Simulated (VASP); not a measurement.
# GW on PbI2, part 2 of 3

Wanted: how far GW moves the Kohn-Sham levels of PbI2. The cell is of the CdI2 type, one of the forms listed for this formula, which need not be the common one. The start is a cell from a database of measured crystal structures.

VASP 6.6.1, plane waves and PAW; the level of theory is named at each step.

So far. Step 2 (Ground state): The cell has a gap of 1.50 eV on mesh and path. Forces of up to 0.14 eV/Å remain in these settings.

**3. Empty bands, SOC yes, program vasp ncl**

Level of this step: PBE, spin-orbit coupling; plane waves and PAW (Pb_d_GW, I_GW) (VASP).

The next step needs empty bands that the ground-state run didn't converge, so the Hamiltonian is diagonalised exactly for NBANDS bands, in a single step. LOPTICS writes the k-derivatives of the orbitals (WAVEDER), which give the long-wavelength limit of the screening.

INCAR

```
SYSTEM = PbI2
PREC = Accurate
ENCUT = 300
ISMEAR = 0
SIGMA = 0.01
LREAL = .FALSE.
GGA = PE
LNONCOLLINEAR = .TRUE.
MAGMOM = 0 0 0 0 0 0 0 0 0
NBANDS = 752
GGA_COMPAT = .FALSE.
LASPH = .TRUE.
LSORBIT = .TRUE.
ALGO = Exact
NELM = 1
LWAVE = .TRUE.
LCHARG = .FALSE.
LOPTICS = .TRUE.
NEDOS = 1000
CSHIFT = 0.1
```

POSCAR

```
PbI2
1.0
    4.5550000000      0.0000000000      0.0000000000
   -2.2775000000      3.9447457142      0.0000000000
    0.0000000000      0.0000000000      6.9770000000
Pb I
1 2
Direct
    0.0000000000      0.0000000000      0.0000000000
    0.3333333333      0.6666666667      0.2650000000
    0.6666666667      0.3333333333      0.7350000000
```

KPOINTS

```
Automatic mesh
0
Gamma
3 3 2
0 0 0
```

PAW data sets: Pb_d_GW and I_GW (PBE family, release 64).

On the command line:

```bash
$ mpirun -np 8 vasp_ncl
```

The program printed:

```text
[banner, memory and clock lines left out]
running    8 mpi-ranks, on    1 nodes
 distrk:  each k-point on    8 cores,    1 groups
 distr:  one band on    1 cores,    8 groups

 POSCAR found type information on POSCAR PbI
 POSCAR found :  2 types and       3 ions
 [... a notice as in an earlier step ...]

 LDA part: xc-table for (Slater+PW92), standard interpolation
 found WAVECAR, reading the header
  number of bands has changed, file:    44 present:   752
  trying to continue reading WAVECAR, but it might fail
 POSCAR, INCAR and KPOINTS ok, starting setup
 FFT: planning ... GRIDC
 FFT: planning ... GRID_SOFT
 FFT: planning ... GRID
 reading WAVECAR
 random initialization beyond band           44
 the WAVECAR file was read successfully
 initial charge from wavefunction
 entering main loop
       N       E                     dE             d eps       ncg     rms          rms(c)
DIA:   1    -0.937689334561E+01   -0.93769E+01    0.00000E+00     0   0.000E+00
   1 F= -.93768933E+01 E0= -.93768933E+01  d E =-.438787-166  mag=     0.0000     0.0000     0.0000
 writing wavefunctions
 optical routines
 imaginary and real dielectric function
 recalculating local potential from charge density
 direction            1
 direction            2
 direction            3
```

It took 87 s on 8 MPI ranks of Intel Xeon Platinum 8488C (Sapphire Rapids), shared host; peak memory 3.1 GiB; 11 min of CPU time.

Parts of OUTCAR (step 3):

```text
The static configuration has the point symmetry D_3d.

 Found      6 irreducible k-points:

   k-points           NKPTS =      6   k-points in BZ     NKDIM =      6   number of bands    NBANDS=    752

   NELECT =      30.0000    total number of electrons

 E-fermi :   2.1704

 k-point     1 :       0.0000    0.0000    0.0000
  band No.  band energies     occupation
    ...
     26       1.1534      1.00000
     27       1.1958      1.00000
     28       1.1958      1.00000
     29       1.3800      1.00000
     30       1.3800      1.00000
     31       3.6545      0.00000
     32       3.6545      0.00000
     33       5.0606      0.00000
     34       5.0606      0.00000
     35       5.7307      0.00000
    ...

 k-point     2 :       0.3333   -0.0000    0.0000
  band No.  band energies     occupation
    ...
     26       0.4943      1.00000
     27       1.1718      1.00000
     28       1.1718      1.00000
     29       1.6703      1.00000
     30       1.6703      1.00000
     31       4.3247      0.00000
     32       4.3247      0.00000
     33       5.5954      0.00000
     34       5.5954      0.00000
     35       6.1987      0.00000
    ...

  Total        1.1793511      1.1793511      1.2524845      0.0000000      0.0000000     -0.0000000
  in kB       15.0722320     15.0722320     16.0068849      0.0000000      0.0000000     -0.0000000
  external PRESSURE =      15.3837829 kB  Pullay stress =       0.0000000 kB

 POSITION                                       TOTAL-FORCE (eV/Angst)
 -----------------------------------------------------------------------------------
      0.00000      0.00000      0.00000        -0.000000      0.000000      0.000000
     -0.00000      2.62983      1.84891        -0.000000      0.000000      0.144990
      2.27750      1.31492      5.12809         0.000000     -0.000000     -0.144990
 -----------------------------------------------------------------------------------
    total drift:                               -0.000000      0.000000      0.000000

  FREE ENERGIE OF THE ION-ELECTRON SYSTEM (eV)
  ---------------------------------------------------
  free  energy   TOTEN  =        -9.3768933456 eV

  energy  without entropy=       -9.3768933456  energy(sigma->0) =       -9.37689335

 plasma frequency squared (from intraband transitions) (eV^2)
  --------------------------------------------------------------------------------------
       0.000       0.000       0.000
       0.000       0.000       0.000
       0.000       0.000       0.000

 Spin-Orbit-Coupling matrix elements
 Ion:    1  E_soc:     -1.0905424
 Ion:    2  E_soc:     -0.3348983
 Ion:    3  E_soc:     -0.3348983

[... 10 parts as in an earlier step ...]

[... 2 further parts left out ...]
```

The gap is read on the k-mesh alone, so it is an upper bound where the band edges lie off the mesh, and a coarse mesh can show a gap where there is none.

A gap read on the k-mesh alone can miss the band edges.

This step gave:

| Item | Value |
| --- | --- |
| gap on the k-mesh | 1.495 eV |
| least direct gap on the k-mesh | 1.495 eV |

WAVECAR now holds 752 bands for 30 electrons. Its independent-particle dielectric tensor has xx, yy, zz = 9.9, 9.9, 7.8 on this mesh. It isn't tested for convergence in mesh or bands and lacks local fields, and at a small direct gap a coarse mesh makes it too large, which overscreens the GW step.

**4. G0W0, SOC yes, bands in the sums 752**

This step: G0W0 on PBE, spin-orbit coupling; plane waves and PAW (Pb_d_GW, I_GW) (VASP 6.6.1).

G0W0 keeps orbitals and screening fixed and shifts each of the lowest NBANDSGW levels once.

INCAR, as its differences from that of step 3:

```diff
@@ -13,8 +13,9 @@
 LSORBIT = .TRUE.
-ALGO = Exact
-NELM = 1
-LWAVE = .TRUE.
+ALGO = EVGW0
+NELMGW = 1
+ENCUTGW = 120
+NOMEGA = 48
+PRECFOCK = Fast
+NBANDSGW = 48
+LWAVE = .FALSE.
 LCHARG = .FALSE.
-LOPTICS = .TRUE.
-NEDOS = 1000
-CSHIFT = 0.1
```

POSCAR is that of step 3.

KPOINTS is that of step 3.

On the command line:

```bash
$ mpirun -np 8 vasp_ncl
```

The program printed:

```text
[banner, memory and clock lines left out]
running    8 mpi-ranks, on    1 nodes
 distrk:  each k-point on    8 cores,    1 groups
 distr:  one band on    1 cores,    8 groups

 POSCAR found type information on POSCAR PbI
 POSCAR found :  2 types and       3 ions
 [... a notice as in an earlier step ...]

|                                                                             |
|           W    W    AA    RRRRR   N    N  II  N    N   GGGG   !!!           |
|           W    W   A  A   R    R  NN   N  II  NN   N  G    G  !!!           |
|           W    W  A    A  R    R  N N  N  II  N N  N  G       !!!           |
|           W WW W  AAAAAA  RRRRR   N  N N  II  N  N N  G  GGG   !            |
|           WW  WW  A    A  R   R   N   NN  II  N   NN  G    G                |
|           W    W  A    A  R    R  N    N  II  N    N   GGGG   !!!           |
|                                                                             |
|     The default for ENCUTGWSOFT is different in this version of VASP.       |
|     please manually set ENCUTGWSOFT =120 in the INCAR file.                 |
|                                                                             |

 LDA part: xc-table for (Slater+PW92), standard interpolation
 found WAVECAR, reading the header
 POSCAR, INCAR and KPOINTS ok, starting setup
 FFT: planning ... GRIDC
 FFT: planning ... GRID_SOFT
 FFT: planning ... GRID
 reading WAVECAR
 the WAVECAR file was read successfully
 initial charge from wavefunction
 available memory per node:     60.53 GB, setting MAXMEM to     61986

 The Fermi energy was updated, please check that it is located mid-gap
 values below the HOMO (VB) or above the LUMO (CB) will cause erroneous energies
 E-fermi :   2.7245

 calculate exact exchange contribution
 the WAVEDER file was read successfully
|                                                                             |
|           W    W    AA    RRRRR   N    N  II  N    N   GGGG   !!!           |
|           W    W   A  A   R    R  NN   N  II  NN   N  G    G  !!!           |
|           W    W  A    A  R    R  N N  N  II  N N  N  G       !!!           |
|           W WW W  AAAAAA  RRRRR   N  N N  II  N  N N  G  GGG   !            |
|           WW  WW  A    A  R   R   N   NN  II  N   NN  G    G                |
|           W    W  A    A  R    R  N    N  II  N    N   GGGG   !!!           |
|                                                                             |
|     Automatic setting of frequency mesh for GW failed. Frequency mesh       |
|     properly not suitable for determining QP energies. Consider             |
|     increasing number of kpoints.                                           |
|                                                                             |

energies w=
    0.000    0.000    1.979    0.000    3.950    0.000    5.907    0.000
    7.843    0.000    9.754    0.000   11.635    0.000   13.484    0.000
   15.300    0.000   17.084    0.000   18.837    0.000   20.562    0.000
   22.261    0.000   23.938    0.000   25.599    0.000   27.247    0.000
   28.889    0.000   30.530    0.000   32.177    0.000   33.835    0.000
   35.513    0.000   37.219    0.000   38.960    0.000   40.747    0.000
   42.589    0.000   44.499    0.000   46.491    0.000   48.579    0.000
   50.781    0.000   53.120    0.000   55.620    0.000   58.310    0.000
   61.227    0.000   64.416    0.000   67.932    0.000   71.844    0.000
   76.241    0.000   81.236    0.000   86.981    0.000   93.679    0.000
  101.607    0.000  111.159    0.000  122.909    0.000  137.728    0.000
  157.002    0.000  183.082    0.000  220.292    0.000  277.561    0.000
 responsefunction array rank=     392
 LDA part: xc-table for (Slater+PW92), standard interpolation

 min. memory requirement per mpi rank    332.2 MB, per node   2657.4 MB

 allocating   6 responsefunctions rank=   392
 shmem allocating  48 responsefunctions rank=   392
 response function shared by NCSHMEM nodes    1
 Doing            6  frequencies on each core in blocks of           48
NQ=   1    0.0000    0.0000    0.0000,
|.........|.........|.........|.........|.........|.........|.........|.........
 performed       1212000 updates of chi_q(r,r)
 total number of BLAS operations       1393.79 Gflops
NQ=   2    0.3333   -0.0000    0.0000,
|.........|.........|.........|.........|.........|.........|.........|.........
 performed       3291000 updates of chi_q(r,r)
 total number of BLAS operations       3708.03 Gflops
NQ=   3    0.3333    0.3333    0.0000,
|.........|.........|.........|.........|.........|.........|.........|.........
 performed       4792000 updates of chi_q(r,r)
 total number of BLAS operations       5479.48 Gflops
NQ=   4    0.0000    0.0000    0.5000,
|.........|.........|.........|.........|.........|.........|.........|.........
 performed       6004000 updates of chi_q(r,r)
 total number of BLAS operations       6654.59 Gflops
NQ=   5    0.3333   -0.0000    0.5000,
|.........|.........|.........|.........|.........|.........|.........|.........
 performed       8083000 updates of chi_q(r,r)
 total number of BLAS operations       9056.50 Gflops
NQ=   6    0.3333    0.3333    0.5000,
|.........|.........|.........|.........|.........|.........|.........|.........
 performed       9584000 updates of chi_q(r,r)
 total number of BLAS operations      10883.74 Gflops
 resolving degeneracies of screened two electron integrals

 calculate QP shifts <psi_nk| G(iteration)W_0 |psi_nk>: iteration 1
 entering main loop
```

It took 5.8 min on 8 MPI ranks; peak memory 3.2 GiB; 46 min of CPU time.

OUTCAR, selected parts (step 4):

```text
The static configuration has the point symmetry D_3d.

 Found      6 irreducible k-points:

   k-points           NKPTS =      6   k-points in BZ     NKDIM =     18   number of bands    NBANDS=    752

   NELECT =      30.0000    total number of electrons

 E-fermi :   2.7245

 QP shifts <psi_nk| G(iteration)W_0 |psi_nk>: iteration 1
 for sc-GW calculations column KS-energies equals QP-energies in previous step
 and V_xc(KS)=  KS-energies - (<T + V_ion + V_H > + <T+V_H+V_ion>^1  + <V_x>^1)
 k-point   1 :       0.0000    0.0000    0.0000
  band No.  KS-energies  QP-energies   sigma(KS)   V_xc(KS)     V^pw_x(r,r')   Z            occupation Imag(sigma)
    ...
     27       1.1958      -0.2324     -12.7324     -10.9918     -13.9168       0.8205       1.0000       0.5915
     28       1.1958      -0.2324     -12.7324     -10.9918     -13.9168       0.8205       1.0000       0.5915
     29       1.3800       0.0630     -12.7554     -11.1503     -13.8482       0.8205       1.0000       0.5755
     30       1.3800       0.0630     -12.7554     -11.1503     -13.8482       0.8205       1.0000       0.5755
     31       3.6545       3.9297      -9.3055      -9.6338      -6.4853       0.8384       0.0000      -0.4999
     32       3.6545       3.9297      -9.3055      -9.6338      -6.4853       0.8384       0.0000      -0.4999
     33       5.0606       5.3808      -8.5740      -8.9540      -5.4987       0.8426       0.0000      -0.5686
     34       5.0606       5.3808      -8.5740      -8.9540      -5.4987       0.8426       0.0000      -0.5686
    ...

 k-point   2 :       0.3333   -0.0000    0.0000
  band No.  KS-energies  QP-energies   sigma(KS)   V_xc(KS)     V^pw_x(r,r')   Z            occupation Imag(sigma)
    ...
     27       1.1718      -0.2346     -12.6242     -10.9130     -13.7274       0.8219       1.0000       0.5762
     28       1.1718      -0.2346     -12.6242     -10.9130     -13.7274       0.8219       1.0000       0.5762
     29       1.6703       0.3125     -12.7416     -11.0904     -13.5754       0.8223       1.0000       0.5098
     30       1.6703       0.3125     -12.7416     -11.0904     -13.5754       0.8223       1.0000       0.5098
     31       4.3247       4.6391      -9.2129      -9.5876      -6.3318       0.8389       0.0000      -0.5186
     32       4.3247       4.6391      -9.2129      -9.5876      -6.3318       0.8389       0.0000      -0.5186
     33       5.5954       5.9624      -8.9255      -9.3614      -5.8442       0.8419       0.0000      -0.5787
     34       5.5954       5.9624      -8.9255      -9.3614      -5.8442       0.8419       0.0000      -0.5787
    ...

 k-point   3 :       0.3333    0.3333    0.0000
  band No.  KS-energies  QP-energies   sigma(KS)   V_xc(KS)     V^pw_x(r,r')   Z            occupation Imag(sigma)
    ...
     27       0.2791      -1.2526     -12.1482     -10.2914     -13.4759       0.8249       1.0000       0.6663
     28       0.2791      -1.2526     -12.1482     -10.2914     -13.4759       0.8249       1.0000       0.6663
     29       1.1948      -0.2417     -12.3729     -10.6347     -13.2435       0.8264       1.0000       0.5333
     30       1.1948      -0.2417     -12.3729     -10.6347     -13.2435       0.8264       1.0000       0.5333
     31       5.4814       5.9328     -10.2727     -10.8124      -7.2520       0.8364       0.0000      -0.5848
     32       5.4814       5.9328     -10.2727     -10.8124      -7.2520       0.8364       0.0000      -0.5848
     33       6.4047       6.9165      -9.3538      -9.9622      -6.1126       0.8411       0.0000      -0.6338
     34       6.4047       6.9165      -9.3538      -9.9622      -6.1126       0.8411       0.0000      -0.6338
    ...

[... 8 parts as in an earlier step ...]

[... 3 further parts left out ...]
```

Numbers from this step:

- quasiparticle gap on the mesh: 3.065 eV
- smallest direct quasiparticle gap on the mesh: 3.065 eV
- gap of the starting orbitals on the mesh: 1.495 eV

GW takes the gap from 1.495 to 3.065 eV. The value holds for 752 bands, ENCUTGW = 120 eV and this mesh, and isn't shown to be converged in them. VASP warns that the automatic setting of its frequency mesh failed and advises more k points, so the value is in doubt.

**Correction: the frequency grid was too coarse**

The log of the run of step 4 holds a warning that should have been acted on:

```text
 -----------------------------------------------------------------------------
|                                                                             |
|           W    W    AA    RRRRR   N    N  II  N    N   GGGG   !!!           |
|           W    W   A  A   R    R  NN   N  II  NN   N  G    G  !!!           |
|           W    W  A    A  R    R  N N  N  II  N N  N  G       !!!           |
|           W WW W  AAAAAA  RRRRR   N  N N  II  N  N N  G  GGG   !            |
|           WW  WW  A    A  R   R   N   NN  II  N   NN  G    G                |
|           W    W  A    A  R    R  N    N  II  N    N   GGGG   !!!           |
|                                                                             |
|     Automatic setting of frequency mesh for GW failed. Frequency mesh       |
|     properly not suitable for determining QP energies. Consider             |
|     increasing number of kpoints.                                           |
|                                                                             |
 -----------------------------------------------------------------------------
```

With NOMEGA = 48 and the range left to VASP, the grid reaches 278 eV, and near 10 eV its points lie 1.88 eV apart. Its first step, 1.98 eV, is too large beside a starting gap of 1.50 eV. The warning suggests more k points, but the grid itself can be refined on the same mesh. A coarse grid also brings a wide broadening, because the default CSHIFT goes as OMEGAMAX/NOMEGA, and that shifts the quasiparticle levels.

The rerun takes more frequencies, sets the end of the grid's dense part (OMEGAMAX), and fixes CSHIFT so that grid and broadening can be tested one at a time. After a fresh ground state and empty bands, the GW step runs with these changes:

```diff
-NOMEGA = 48
+NOMEGA = 384
+MAXMEM = 1400
+OMEGAMAX = 30
+CSHIFT = 0.2
```

MAXMEM only caps each rank's memory. Started by `mpirun -np 16 vasp_ncl`, it gives these band edges in OUTCAR:

```text
 k-point   4 :       0.0000    0.0000    0.5000
  band No.  KS-energies  QP-energies   sigma(KS)   V_xc(KS)     V^pw_x(r,r')   Z            occupation Imag(sigma)
    ...
     30       1.9768       1.0947     -12.4751     -11.2904     -13.5670       0.7446       1.0000       0.0369
     31       3.4722       3.3207      -9.6177      -9.4197      -6.2997       0.7650       0.0000      -0.0448
```

The series that tests it:

| run | NOMEGA | OMEGAMAX (eV) | CSHIFT (eV) | spacing near 10 eV (eV) | grid warning | gap (eV) | wall time |
| --- | --- | --- | --- | --- | --- | --- | --- |
| first run | 48 | default | default | 1.88 | yes | 3.065 | 5.8 min |
| the same again | 48 | default | default | 1.88 | yes | 3.072 | 3.1 min |
| test | 192 | 30 | 0.4 | 0.30 | no | 2.250 | 3.7 min |
| test | 192 | 30 | 0.2 | 0.30 | no | 2.231 | 3.6 min |
| rerun | 384 | 30 | 0.2 | 0.15 | no | 2.226 | 4.4 min |

Doubling the grid from 192 to 384 points moves the gap by 5 meV, and the warning is gone. Halving the broadening from 0.4 to 0.2 eV moves it by 18 meV. That leaves about 0.02 eV of doubt from the frequency integration. Differences are taken before rounding. The first run was on 8 MPI ranks of Intel Xeon Platinum 8488C (Sapphire Rapids), shared host. The new runs used another build of VASP 6.6.1, on 16 MPI ranks of AMD EPYC (Zen 3) in a virtual machine, shared host.

The quasiparticle gap on this mesh is 2.23 eV, not 3.07 eV: the first grid put it 0.84 eV (38 %) too high. The GW correction to the starting gap is +0.73 eV in place of +1.57 eV. Anything else that rests on VASP's first quasiparticle levels still carries the first grid's error. The reruns keep the bands, response cutoff and k mesh of the first, so they say nothing about convergence in those.

[end of part 2 of 3]

[Lines on the potential files, build, host, timing and source positions are cut from VASP's logs without a mark.]

[Logs are printed without paths, hosts, clocks, repeated set-up lines and the standing remarks that a program may print on its own settings, such as how far it seeks lower states.]

[Hosts, paths, dates, database ids (printed as entryN), source tags and the programs' standing remarks are cut or masked in the printed files.]

[Pressures printed for these runs are not shown converged in the cutoff: they can be off by several GPa and have the wrong sign.]

[In band tables of VASP the shares of atoms and orbitals are scaled to a sum of 1 inside the atoms' spheres.]
